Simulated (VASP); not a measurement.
NaCl: single point with r2SCAN

The system is NaCl.

```
Na Cl
1.0
     0.00000    2.94283    2.94283
     2.94283    0.00000    2.94283
     2.94283    2.94283    0.00000
Na Cl
1 1
Cartesian
  0.0000 0.0000 0.0000
  2.9428 2.9428 2.9428
```

This cell differs from its parent crystal: strain +5.0%.

```
Program             : VASP 6.6.1
Task                : single point
Functional          : r2SCAN
Potentials or basis : VASP PAW PBE potentials, release 64 (Na_sv, Cl)
Cutoff              : 660 eV
k mesh              : 8 × 8 × 8
Occupations         : gaussian, width 0.01 eV
Spin                : no spin polarisation
```

```yaml
Band_gap_on_the_k_mesh: 5.41 eV
```

Levels at points of the mesh, in eV from the valence-band top:
```
           k point  band 4  band 5  band 6  band 7  band 8  band 9  band 10  band 11  band 12  band 13
(0.00, 0.00, 0.00)  -21.76  -12.96    0.00    0.00    0.00    5.41    11.67    11.67    11.67    13.82
(0.50, 0.00, 0.00)  -21.76  -12.73   -1.57   -0.21   -0.21    7.68    10.58    11.43    11.43    15.16
(0.50, 0.50, 0.00)  -21.76  -12.69   -1.37   -0.49   -0.49    8.03     8.72    11.27    14.74    14.74
```

Run time: 3.1 min on 1 thread of AMD EPYC 7R43 64-Core Processor (Zen 3) (shared host), peak memory 0.18 GiB.

Caveat: the cell differs from its parent crystal (strain +5.0%). A k mesh can miss the band edges.

Refining the calculation:

There is a fault in the input of the VASP run above. ENCUT = 660 eV leaves little margin over the default cutoff (ENMAX) of the Na_sv potential. An incomplete basis shows most in the stress, where it acts as a false pressure (Pulay stress), and so also in a relaxed cell. The usual choice for stresses is about 1.3 times the largest ENMAX.

The run was repeated with this line in the INCAR, all else as before:

```
ENCUT = 840
```

|  | first run | second run |
| --- | --- | --- |
| pressure (GPa) | -4.77 | -2.96 |
| gap on the k mesh (eV) | 5.41 | 5.42 |

With the change the pressure rises by 1.81 GPa. As far as this setting goes, the second run's values are the better ones. The other settings and the input cell are as before, and weren't tested.

Both runs used VASP 6.6.1, the later one in a build with local bug fixes that don't change this comparison. The second took 101 s on one core of an Intel Xeon Platinum 8375C, on a shared host.

Launch command:

```sh
cat potpaw_PBE.64/Na_sv/POTCAR potpaw_PBE.64/Cl/POTCAR > POTCAR
cp INCAR.step1 INCAR
mpirun -np 1 vasp_std > vasp.out
cp INCAR.step2 INCAR
mpirun -np 1 vasp_std > vasp.out
```
